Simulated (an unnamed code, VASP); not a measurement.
SiB3W in VASP and in the unnamed code

The input INCAR:

```
PREC = Accurate
ENCUT = 500
EDIFF = 1E-7
ISMEAR = 0
SIGMA = 0.1
LREAL = F
LASPH = T
NELM = 120
ALGO = Normal
ISIF = 3
LWAVE = F
LCHARG = F
GGA = PE
IBRION = 2
NSW = 90
EDIFFG = -0.04
GGA_COMPAT = F
NELMIN = 4
```

KPOINTS

```
Automatic mesh
0
Gamma
  4 4 4
```

Contents of POSCAR:

```
SiB3W
1.0
    3.7408581500      0.0000000000      0.0000000000
    0.0000000000      3.7408581500      0.0000000000
    0.0000000000      0.0000000000      3.7408581500
Si B W
1 3 1
Direct
    0.5000000000      0.5000000000      0.5000000000
    0.0000000000      0.5000000000      0.5000000000
    0.5000000000      0.0000000000      0.5000000000
    0.5000000000      0.5000000000      0.0000000000
    0.0000000000      0.0000000000      0.0000000000
```

Input for the unnamed code:

```yaml
crystal:
  lattice:
    - [3.74085815, 0.0, 0.0]
    - [0.0, 3.74085815, 0.0]
    - [0.0, 0.0, 3.74085815]
  atoms:
    - { symbol: Si, position: [0.5, 0.5, 0.5] }
    - { symbol: B, position: [0.0, 0.5, 0.5] }
    - { symbol: B, position: [0.5, 0.0, 0.5] }
    - { symbol: B, position: [0.5, 0.5, 0.0] }
    - { symbol: W, position: [0.0, 0.0, 0.0] }
basis:
  ecutwfc: 420
kpoints:
  mp_grid: { grid: [4, 4, 4] }
hamiltonian:
  xc: pbe
scf:
  occupations: { method: gaussian, width: 0.1 }
  lower_state_search: "off"
output:
  forces: true
  stress: true
  eigenvalues: true
relax:
  adjacent_minimum: "off"
  f_tol: 0.04
  max_steps: 70
  cell: { stress_tol: 0.4 }
```

Change from the starting cell: species swapped into the ScRh3C type (Pm-3m, No. 221).

Alike in both runs: task relaxation of cell and atoms; functional PBE; k mesh 4 × 4 × 4; occupations gaussian, width 0.1 eV; no spin polarisation.

|  | VASP | unnamed code |
| --- | --- | --- |
| version | VASP 6.6.1 | unnamed code |
| potentials or method | VASP PAW PBE potentials, release 64 (Si, B, W_sv), cutoff 500 eV | scalar-relativistic, plane waves, PAW |
| valence electrons in the cell | 27 | 27 |

The unnamed code gave:

| Item | Value |
| --- | --- |
| gap on the k mesh at the Fermi level, each at its own relaxed structure (eV) | none |
| relaxed volume (Å³/atom) | 11.21 |
| relaxed cell length with the largest relative difference (Å) | 3.827 |

Task: What did VASP give for the same quantities?

Result: gap on the k mesh at the Fermi level, each at its own relaxed structure (eV): none; relaxed volume (Å³/atom): 11.22; relaxed cell length with the largest relative difference (Å): 3.828.

A gap of «none» marks a metal or a gap that the smearing closes.

The k mesh is coarse, so the values compare programs but aren't converged. Neither program's run includes spin-orbit coupling. Noted on VASP's run: too few bands were computed for a metal, which may touch its energy and stress.

Cost of the runs:

- unnamed code: 4 s of wall time on 1 thread of an Arm Neoverse V2, started by `dft run input.yaml --threads 1 --pin off --max-ram 2560MiB --backend cpu --events-out ev --progress --plain --runs-dir out`.

Each time is that of a single run on a shared host, so it is rough. The unnamed code's time covers its whole relaxation, of 5 steps. The unnamed code was a development build.

Follow-up:

The output of the VASP run above holds a warning:

```
Your highest band is occupied at some k-points! Unless you are
performing a calculation for an insulator or semiconductor, without
unoccupied bands, you have included TOO FEW BANDS!! Please increase
the parameter NBANDS in file INCAR to ensure that the highest band
is unoccupied at all k-points. It is always recommended to include
a few unoccupied bands to accelerate the convergence of
molecular-dynamics runs (even for insulators or semiconductors),
since the presence of unoccupied bands improves wavefunction
prediction and helps to suppress 'band-crossings'.
```

With 17 bands the highest one wasn't always empty. A run without an empty band can't tell whether further states should be occupied, and if they should, its results are off.

The run was repeated with this line in the INCAR, and nothing else changed:

```
NBANDS = 24
```

The warning no longer appears.

|  | first run | second run |
| --- | --- | --- |
| relaxed volume per atom (Å³) | 11.22 | 11.22 |
| relaxed length of the first cell vector (Å) | 3.828 | 3.828 |

Here the values hardly move, which could only be known by checking.

Both runs used VASP 6.6.1, the later one in a build with local bug fixes.
